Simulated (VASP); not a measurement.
# B3As (Fm-3m) in VASP: further runs

The runs below take B3As through single point, relaxation of cell and atoms, with PBE.

Everything below comes from runs of VASP 6.6.1. Logs are shortened: lines on timing, memory, paths and dates and some standing lists are left out, and cuts for length are marked.

## Step 1: The cell of the first run

The structure is cubic, space group Fm-3m (No. 225). The conventional cell has a = 5.365 Å, b = 5.365 Å, c = 5.365 Å, α = 90.00°, β = 90.00°, γ = 90.00°. Within 3.1 Å of B (site symmetry -43m) lie 10 B at 2.32 to 2.68 Å and 4 As at 2.32 Å. Within 3.1 Å of B (site symmetry m-3m) lie 8 B at 2.32 Å and 6 As at 2.68 Å. As (site symmetry m-3m) has 14 B at 2.32 to 2.68 Å within 3.1 Å.

## Step 2: Single point, PBE

Contents of INCAR:

```
SYSTEM = B3As
ALGO     = Normal         ! electronic algorithm
EDIFF    = 1E-6           ! SCF threshold, eV
ENCUT    = 520            ! plane-wave cutoff, eV
GGA      = PE             ! functional
ISIF     = 2              ! what is computed and relaxed
ISMEAR   = 0              ! smearing method
LASPH    = .True.         ! aspherical terms in the spheres
LCHARG   = .False.        ! write CHGCAR
LREAL    = .False.        ! projectors in reciprocal space
LWAVE    = .False.        ! write WAVECAR
NBANDS   = 15             ! bands
NELM     = 80             ! most SCF steps
PREC     = Accurate       ! precision mode
SIGMA    = 0.1            ! smearing width, eV
```

Contents of KPOINTS:

```
k-points
0
Gamma
  6 6 6
  0 0 0
```

Contents of POSCAR:

```
B3As
1.0
    0.0000000000      2.6827442485      2.6827442485
    2.6827442485      0.0000000000      2.6827442485
    2.6827442485      2.6827442485      0.0000000000
B As
3 1
Direct
    0.2500000000      0.2500000000      0.2500000000
    0.7500000000      0.7500000000      0.7500000000
    0.5000000000      0.5000000000      0.5000000000
    0.0000000000      0.0000000000      0.0000000000
```

Potentials or basis: VASP PAW PBE potentials, release 64 (B, As).

Run with:

```bash
$ cat potpaw_PBE.64/B/POTCAR potpaw_PBE.64/As/POTCAR > POTCAR
$ mpirun -np 1 vasp_std > vasp.out
```

OUTCAR:

```text
SYSTEM = B3As
   EDIFF = 1E-6
   ENCUT = 520
   GGA = PE
   ISIF = 2
   ISMEAR = 0
   LASPH = .True.
   LREAL = .False.
   NELM = 80
   PREC = Accurate

 ion  position               nearest neighbor table
   1  0.250  0.250  0.250-   4 2.32   4 2.32   4 2.32   4 2.32
   2  0.750  0.750  0.750-   4 2.32   4 2.32   4 2.32   4 2.32
   3  0.500  0.500  0.500-
   4  0.000  0.000  0.000-   2 2.32   2 2.32   2 2.32   1 2.32   2 2.32   1 2.32   1 2.32   1 2.32

  LATTYP: Found a face centered cubic cell.
 ALAT       =     5.3654884970

  Lattice vectors:

 A1 = (   0.0000000000,   2.6827442485,   2.6827442485)
 A2 = (   2.6827442485,   0.0000000000,   2.6827442485)
 A3 = (   2.6827442485,   2.6827442485,   0.0000000000)

Analysis of symmetry for initial positions (statically):
=====================================================================
 Subroutine PRICEL returns:
 Original cell was already a primitive cell.

 Routine SETGRP: Setting up the symmetry group for a
 face centered cubic supercell.

 Subroutine GETGRP returns: Found 48 space group operations
 (whereof 48 operations were pure point group operations)
 out of a pool of 48 trial point group operations.

The static configuration has the point symmetry O_h .

Analysis of symmetry for dynamics (positions and initial velocities):
=====================================================================
 Subroutine PRICEL returns:
 Original cell was already a primitive cell.

 Routine SETGRP: Setting up the symmetry group for a
 face centered cubic supercell.

 Subroutine GETGRP returns: Found 48 space group operations
 (whereof 48 operations were pure point group operations)
 out of a pool of 48 trial point group operations.

The dynamic configuration has the point symmetry O_h .

 Subroutine INISYM returns: Found 48 space group operations
 (whereof 48 operations are pure point group operations),
 and found     1 'primitive' translations

----------------------------------------------------------------------------------------

                                     Primitive cell

  volume of cell :      38.6160

  direct lattice vectors                    reciprocal lattice vectors
     0.000000000  2.682744249  2.682744249    -0.186376320  0.186376320  0.186376320
     2.682744249  0.000000000  2.682744249     0.186376320 -0.186376320  0.186376320
     2.682744249  2.682744249  0.000000000     0.186376320  0.186376320 -0.186376320

  length of vectors
     3.793973301  3.793973301  3.793973301     0.322813255  0.322813255  0.322813255

  position of ions in fractional coordinates (direct lattice)
     0.250000000  0.250000000  0.250000000
     0.750000000  0.750000000  0.750000000
     0.500000000  0.500000000  0.500000000
     0.000000000  0.000000000  0.000000000

  ion indices of the primitive-cell ions
   primitive index   ion index
                 1           1
                 2           2
                 3           3
                 4           4

----------------------------------------------------------------------------------------

 KPOINTS: k-points

Automatic generation of k-mesh.
 Grid dimensions read from file:
 generate k-points for:    6    6    6

 Generating k-lattice:

  Cartesian coordinates                     Fractional coordinates (reciprocal lattice)
    -0.031062720  0.031062720  0.031062720     0.166666667  0.000000000  0.000000000
     0.031062720 -0.031062720  0.031062720     0.000000000  0.166666667  0.000000000
     0.031062720  0.031062720 -0.031062720     0.000000000  0.000000000  0.166666667

  Length of vectors
     0.053802209  0.053802209  0.053802209

  Shift w.r.t. Gamma in fractional coordinates (k-lattice)
     0.000000000  0.000000000  0.000000000

 Subroutine IBZKPT returns following result:
 ===========================================

 Found     16 irreducible k-points:

 Following reciprocal coordinates:
            Coordinates               Weight
  0.000000  0.000000  0.000000      1.000000
  0.166667  0.000000  0.000000      8.000000
  0.333333  0.000000  0.000000      8.000000
  0.500000  0.000000  0.000000      4.000000
  0.166667  0.166667  0.000000      6.000000
  0.333333  0.166667  0.000000     24.000000
[... 8 lines left out ...]
 -0.333333  0.333333  0.166667     24.000000
 -0.333333  0.500000  0.166667     12.000000
   k-points           NKPTS =     16   k-points in BZ     NKDIM =     16   number of bands    NBANDS=     15
   number of dos      NEDOS =    301   number of ions     NIONS =      4
   total plane-waves  NPLWV =  21952
   dimension x,y,z NGX =    28 NGY =   28 NGZ =   28
   dimension x,y,z NGXF=    56 NGYF=   56 NGZF=   56
   ions per type =               3   1
   NGX,Y,Z   is equivalent  to a cutoff of  12.27, 12.27, 12.27 a.u.
   NGXF,Y,Z  is equivalent  to a cutoff of  24.54, 24.54, 24.54 a.u.
 SYSTEM =  B3As
   PREC   = accura    normal or accurate (medium, high low for compatibility)
   ISTART =      0    job   : 0-new  1-cont  2-samecut
   ICHARG =      2    charge: 1-file 2-atom 10-const
   ISPIN  =      1    spin polarized calculation?
   LNONCOLLINEAR =      F non collinear calculations
   LSORBIT =      F    spin-orbit coupling
   LASPH  =      T    aspherical Exc in radial PAW
   ENCUT  =  520.0 eV  38.22 Ry    6.18 a.u.   7.05  7.05  7.05*2*pi/ulx,y,z
   NELM   =     80;   NELMIN=  2; NELMDL= -5     # of ELM steps
   EDIFF  = 0.1E-05   stopping-criterion for ELM
   LREAL  =      F    real-space projection
   EDIFFG = 0.1E-04   stopping-criterion for IOM
   NSW    =      0    number of steps for IOM
   IBRION =     -1    ionic relax: 0-MD 1-quasi-New 2-CG
   NFREE  =      0    steps in history (QN), initial steepest desc. (CG)
   ISIF   =      2    stress and relaxation
   ISYM   =      2    0-nonsym 1-usesym 2-fastsym
   POTIM  = 0.5000    time-step for ionic-motion
   TEBEG  =    0.0;   TEEND  =   0.0 temperature during run
   PSTRESS=    0.0 pullay stress
   NELECT =      14.0000    total number of electrons
   NUPDOWN=      -1.0000    fix difference up-down
   EMIN   =  10.00;   EMAX   =-10.00  energy-range for DOS
   EFERMI =   0.00;   METHOD = LEGACY
   ISMEAR =     0;   SIGMA  =   0.10  broadening in eV -4-tet -1-fermi 0-gaus
   EFERMI_NEDOS =   21; number of points for ismear=-14 and -15
   IALGO  =     38    algorithm
   IMIX   =      4    mixing-type and parameters
     AMIX     =   0.40;   BMIX     =  1.00
     AMIX_MAG =   1.60;   BMIX_MAG =  1.00
  volume/ion in A,a.u.               =       9.65        65.15
  Fermi-wavevector in a.u.,A,eV,Ry     =   1.167333  2.205940 18.540213  1.362667
  Thomas-Fermi vector in A             =   2.303835
   LORBIT       =      0    0 simple, 1 ext, 2 COOP (PROOUT), +10 PAW based schemes
   GGA     = PE    functional components
   LHFCALC =     F    Hartree Fock is set to
   AEXX    =    0.0000 exact exchange contribution
   IVDW    =     0    specifies the selected vdW correction
   LEPSILON=     F    determine dielectric tensor
   LRPA    =     F    only Hartree local field effects (RPA)
 non-spin polarized calculation
 Gauss-broadening in eV      SIGMA  =   0.10
  energy-cutoff  :      520.00
  volume of cell :       38.62
 maximum number of plane-waves:      1056
   NGX = 15   NGY = 15   NGZ = 15

 number of electron      13.9999999 magnetization

 Free energy of the ion-electron system (eV)
  ---------------------------------------------------
  ext. energy  EPLUGINS =         0.00000000
  ---------------------------------------------------
  free energy    TOTEN  =       -17.05633269 eV

  energy without entropy =      -17.05381980  energy(sigma->0) =      -17.05507624

 E-fermi :   7.9554     XC(G=0): -11.8626

 val. band max:        7.7478717032   @ k =   0.3333   0.1667   0.0000
 cond. band min:       8.0445173440   @ k =  -0.3333   0.3333   0.0000
 fundamental gap:      0.2966456408
 Fermi energy:         7.9554112912

 k-point     1 :       0.0000    0.0000    0.0000
  band No.  band energies     occupation
      1      -8.6937      2.00000
      2       4.7508      2.00000
      3       5.2757      2.00000
      4       5.2757      2.00000
      5       5.2757      2.00000
      6       5.6904      2.00000
      7       5.6904      2.00000
      8       5.6904      2.00000
      9       6.5699      2.00000
     10       7.6733      1.99993
     11       7.6733      1.99993
     12       7.6733      1.99993
     13      11.5827      0.00000
     14      15.1652      0.00000
     15      15.1652      0.00000

 k-point     2 :       0.1667    0.0000    0.0000
  band No.  band energies     occupation
      1      -8.3209      2.00000
      2       1.2498      2.00000
      3       4.2166      2.00000
      4       4.2166      2.00000
      5       4.6161      2.00000
      6       6.6386      2.00000
      7       6.6386      2.00000
      8       6.9692      2.00000
      9       7.3149      2.00000
     10       7.6578      1.99997
     11       7.6578      1.99997
     12      10.2060      0.00000
     13      12.7311      0.00000
     14      16.7716      0.00000
     15      16.7716      0.00000

 k-point     3 :       0.3333    0.0000    0.0000
  band No.  band energies     occupation
      1      -7.2429      2.00000
      2      -2.1052      2.00000
      3       3.7074      2.00000
      4       3.7074      2.00000
      5       4.1787      2.00000
      6       5.3181      2.00000
      7       5.3181      2.00000
      8       6.1078      2.00000
      9       9.2427      0.00000
     10      10.2526      0.00000
     11      10.2526      0.00000
     12      14.0784      0.00000
     13      14.5983      0.00000
     14      16.0162      0.00000
     15      16.5485      0.00000

 k-point     4 :       0.5000    0.0000    0.0000
  band No.  band energies     occupation
      1      -6.1059      2.00000
      2      -4.0098      2.00000
      3       3.7141      2.00000
      4       3.7141      2.00000
      5       4.0517      2.00000
      6       4.6134      2.00000
      7       4.6134      2.00000
      8       5.7546      2.00000
      9      11.4919      0.00000
     10      11.9374      0.00000
     11      12.9620      0.00000
     12      12.9620      0.00000
     13      13.9453      0.00000
     14      13.9453      0.00000
     15      16.0460      0.00000
[... 163 lines left out ...]
 k-point    14 :       0.5000    0.3333    0.1667
  band No.  band energies     occupation
      1      -6.3097      2.00000
      2      -1.6502      2.00000
      3      -0.6322      2.00000
      4       0.6947      2.00000
      5       4.9359      2.00000
      6       5.4772      2.00000
      7       6.4121      2.00000
      8      10.0587      0.00000
      9      10.4843      0.00000
     10      10.6282      0.00000
     11      11.9140      0.00000
     12      14.2650      0.00000
     13      14.5762      0.00000
     14      15.8382      0.00000
     15      15.8682      0.00000

 k-point    15 :      -0.3333    0.3333    0.1667
  band No.  band energies     occupation
      1      -5.2746      2.00000
      2      -3.0281      2.00000
      3      -0.9685      2.00000
      4      -0.0976      2.00000
      5       5.3676      2.00000
      6       5.5987      2.00000
      7       8.2908      0.00000
      8       8.4705      0.00000
      9      10.4575      0.00000
     10      10.6552      0.00000
     11      12.8637      0.00000
     12      13.2519      0.00000
     13      15.5555      0.00000
     14      16.5388      0.00000
     15      17.0305      0.00000

 k-point    16 :      -0.3333    0.5000    0.1667
  band No.  band energies     occupation
      1      -4.8726      2.00000
      2      -2.5831      2.00000
      3      -1.2894      2.00000
      4      -1.1429      2.00000
      5       4.4249      2.00000
      6       5.0341      2.00000
      7       8.7792      0.00000
      8       8.8828      0.00000
      9      11.9652      0.00000
     10      12.7598      0.00000
     11      12.7788      0.00000
     12      13.6322      0.00000
     13      15.3898      0.00000
     14      16.2670      0.00000
     15      16.6904      0.00000

------------------------ aborting loop because EDIFF is reached ----------------------------------------

  FORCE on cell =-STRESS in cart. coord.  units (eV):
  Direction    XX          YY          ZZ          XY          YZ          ZX
  --------------------------------------------------------------------------------------
  -------------------------------------------------------------------------------------
  Total        0.0814129      0.0814129      0.0814129      0.0000000      0.0000000      0.0000000
  in kB        3.3778145      3.3778145      3.3778145      0.0000000      0.0000000      0.0000000
  external PRESSURE =       3.3778145 kB  Pullay stress =       0.0000000 kB

 VOLUME and BASIS-vectors are now :
 -----------------------------------------------------------------------------
  energy-cutoff  :      520.00
  volume of cell :       38.62
      direct lattice vectors                 reciprocal lattice vectors
     0.000000000  2.682744249  2.682744249    -0.186376320  0.186376320  0.186376320
     2.682744249  0.000000000  2.682744249     0.186376320 -0.186376320  0.186376320
     2.682744249  2.682744249  0.000000000     0.186376320  0.186376320 -0.186376320

 POSITION                                       TOTAL-FORCE (eV/Angst)
 -----------------------------------------------------------------------------------
      1.34137      1.34137      1.34137         0.000000      0.000000      0.000000
      4.02412      4.02412      4.02412        -0.000000     -0.000000     -0.000000
      2.68274      2.68274      2.68274         0.000000      0.000000      0.000000
      0.00000      0.00000      0.00000         0.000000      0.000000      0.000000
 -----------------------------------------------------------------------------------
    total drift:                                0.000000     -0.000000      0.000000

  FREE ENERGIE OF THE ION-ELECTRON SYSTEM (eV)
  ---------------------------------------------------
  free  energy   TOTEN  =       -17.0563326871 eV

  energy  without entropy=      -17.0538198010  energy(sigma->0) =      -17.05507624
```

It took 12 s on 1 thread of Intel Xeon 8259CL, shared host; peak memory 0.15 GiB.

Results:

* Free energy: -17.0563 eV
* Pressure: 0.3 GPa
* Band gap on the k mesh: zero (band 7 reaches 11.66 eV, above the bottom of band 8 at 5.69 eV)

Levels at points of the mesh, in eV from the Fermi level:
```
           k point  band 3  band 4  band 5  band 6  band 7  band 8  band 9  band 10  band 11  band 12
(0.00, 0.00, 0.00)   -2.68   -2.68   -2.68   -2.27   -2.27   -2.27   -1.39    -0.28    -0.28    -0.28
(0.50, 0.00, 0.00)   -4.24   -4.24   -3.90   -3.34   -3.34   -2.20    3.54     3.98     5.01     5.01
(0.50, 0.50, 0.00)   -7.46   -7.46   -6.61   -5.42    3.70    3.70    4.45     4.45     5.26     5.98
```

## Step 3: Single point, PBE

This run uses another cell than the first one, of 13.69 Å³/atom, 1.418 times its volume.

Contents of INCAR:

```
SYSTEM = B3As
ALGO = Normal
EDIFF = 1E-7
ENCUT = 520
GGA = PE
ISIF = 2
ISMEAR = 0
LASPH = .True.
LCHARG = .True.
LELF = .True.
LREAL = .False.
LVHAR = .True.
LWAVE = .False.
NBANDS = 15
NELM = 80
PREC = Accurate
SIGMA = 0.1
```

KPOINTS is that of step 2.

Contents of POSCAR:

```
B3As
1.0
    0.0000000000      3.0142193300      3.0142193300
    3.0142193300      0.0000000000      3.0142193300
    3.0142193300      3.0142193300      0.0000000000
B As
3 1
Direct
    0.2500000000      0.2500000000      0.2500000000
    0.7500000000      0.7500000000      0.7500000000
    0.5000000000      0.5000000000      0.5000000000
    0.0000000000      0.0000000000      0.0000000000
```

Potentials or basis: VASP PAW PBE potentials, release 64 (B, As).

Run with:

```bash
$ cat potpaw_PBE.64/B/POTCAR potpaw_PBE.64/As/POTCAR > POTCAR
$ mpirun -np 1 vasp_std > vasp.out
```

It took 14 s on 1 thread of Intel Xeon 8259CL, shared host; peak memory 0.18 GiB.

The run converged. Its results:

```
Free energy            : -15.5190 eV
Pressure               : -21.5 GPa
Band gap on the k mesh : zero (band 7 reaches 7.48 eV, above the bottom of band 8 at 2.48 eV)
```

Levels at points of the mesh, in eV from the Fermi level:
```tsv
k point	band 3	band 4	band 5	band 6	band 7	band 8	band 9	band 10	band 11	band 12
(0.00, 0.00, 0.00)	-2.57	-1.88	-1.88	-1.88	-1.12	-1.12	-1.12	0.09	0.09	0.09
(0.50, 0.00, 0.00)	-4.55	-2.98	-2.98	-2.84	-1.96	-1.96	2.05	2.13	4.14	4.14
(0.50, 0.50, 0.00)	-5.97	-5.25	-5.25	-4.92	3.04	3.04	3.24	3.24	3.55	4.01
```

## Step 4: Relaxation of cell and atoms, PBE

This run uses another cell than the first one, of 13.69 Å³/atom, 1.418 times its volume.

Contents of INCAR:

```
SYSTEM = B3As
ALGO = Normal
EDIFF = 1E-6
EDIFFG = -0.04
ENCUT = 600
GGA = PE
IBRION = 2
ISIF = 3
ISMEAR = 0
LASPH = .TRUE.
LCHARG = .FALSE.
LREAL = .FALSE.
LWAVE = .FALSE.
NELM = 60
NSW = 90
PREC = Accurate
SIGMA = 0.1
```

Contents of KPOINTS:

```
k-points
0
G
  6 6 6
  0 0 0
```

POSCAR is that of step 3.

Run with:

```bash
$ cat potpaw_PBE.64/B/POTCAR potpaw_PBE.64/As/POTCAR > POTCAR
$ mpirun -np 1 vasp_std > vasp.out
```

It took 34 s on 1 thread of Intel Xeon 8259CL, shared host; peak memory 0.21 GiB.

Results (log left out):

| Item | Value |
| --- | --- |
| Free energy | -17.0573 eV |
| Relaxed volume | 9.72 Å³/atom |
| Relaxed cell | a = 3.802 Å, b = 3.802 Å, c = 3.802 Å, α = 60.00°, β = 60.00°, γ = 60.00° |
| Space group after relaxing (to 0.05 Å) | Fm-3m (No. 225) |
| Energy gained by relaxing | 384.4 meV/atom |
| Ionic steps | 3 |
| Pressure after relaxing | -0.5 GPa |

Step by step:
```tsv
step	energy change (eV)	largest force (eV/Å)	pressure (GPa)	volume (Å³)
1	0.0000	0.0000	-21.50	54.77
2	-1.4595	0.0000	-8.63	41.46
3	-1.5377	0.0000	-0.52	38.86
```

Final structure:
```
CELL_PARAMETERS angstrom
0.00000 2.68850 2.68850
2.68850 0.00000 2.68850
2.68850 2.68850 0.00000
ATOMIC_POSITIONS crystal
B 0.25000 0.25000 0.25000
B 0.75000 0.75000 0.75000
B 0.50000 0.50000 0.50000
As 0.00000 0.00000 0.00000
```

Levels at points of the mesh, in eV from the Fermi level:
```tsv
k point	band 5	band 6	band 7	band 8	band 9	band 10
(0.00, 0.00, 0.00)	-2.68	-2.25	-2.25	-2.25	-1.42	-0.29
(0.50, 0.00, 0.00)	-3.93	-3.33	-3.33	-2.23	3.49	3.93
(0.50, 0.50, 0.00)	-6.61	-5.42	3.67	3.67	4.41	4.41
```

Caveat: the volume moved by over 15 % at a fixed basis, so the end points are rough; the bands computed are all filled at some k points, so no gap is given.

## Step 5: Overview

| task | cell | cutoff (eV) | gap on the mesh (eV) | pressure (GPa) |
| --- | --- | --- | --- | --- |
| single point | a = 3.794 Å, angles 60.0°, 4 atoms | 520 | none | 0.3 |
| single point | a = 4.263 Å, angles 60.0°, 4 atoms | 520 | none | -21.5 |
| relaxation of cell and atoms | relaxed from a = 4.263 Å, angles 60.0°, 4 atoms | 600 | - | -0.5 |

Alike in all rows: level PBE; potentials or basis VASP PAW PBE potentials, release 64 (B, As); no spin polarisation; k mesh 6 × 6 × 6; smearing gaussian 0.1 eV.

Caveats: the volume moved by over 15 % at a fixed basis, so the end points are rough (some runs); the bands computed are all filled at some k points, so no gap is given (some runs).

Absolute energies hang on the potentials; compare differences alone.

The «fundamental gap» in VASP's log is the distance between the sampled levels on either side of the Fermi energy, which even a metal has on a finite mesh.

Refining the calculation:

The output of one of the VASP runs behind these results (B3As, PBE, 6×6×6 mesh) holds a warning:

```
Your highest band is occupied at some k-points! Unless you are
performing a calculation for an insulator or semiconductor, without
unoccupied bands, you have included TOO FEW BANDS!! Please increase
the parameter NBANDS in file INCAR to ensure that the highest band
is unoccupied at all k-points. It is always recommended to include
a few unoccupied bands to accelerate the convergence of
molecular-dynamics runs (even for insulators or semiconductors),
since the presence of unoccupied bands improves wavefunction
prediction and helps to suppress 'band-crossings'.
```

With 11 bands the highest one wasn't always empty. A run without an empty band can't tell whether further states should be occupied, and if they should, its results are off.

So the calculation was run again with this line in the INCAR, all else as before:

```
NBANDS = 17
```

The warning no longer appears.

|  | first run | second run |
| --- | --- | --- |
| energy per atom, σ → 0 (eV) | -4.2639 | -4.2647 |
| relaxed volume per atom (Å³) | 9.72 | 9.71 |
| relaxed length of the first cell vector (Å) | 3.802 | 3.802 |

Here the values hardly move, which could only be known by checking.

Both runs used VASP 6.6.1, the later one in a build with local bug fixes. The second took 32 s on one core of an Intel Xeon 6975P-C, on a shared host.
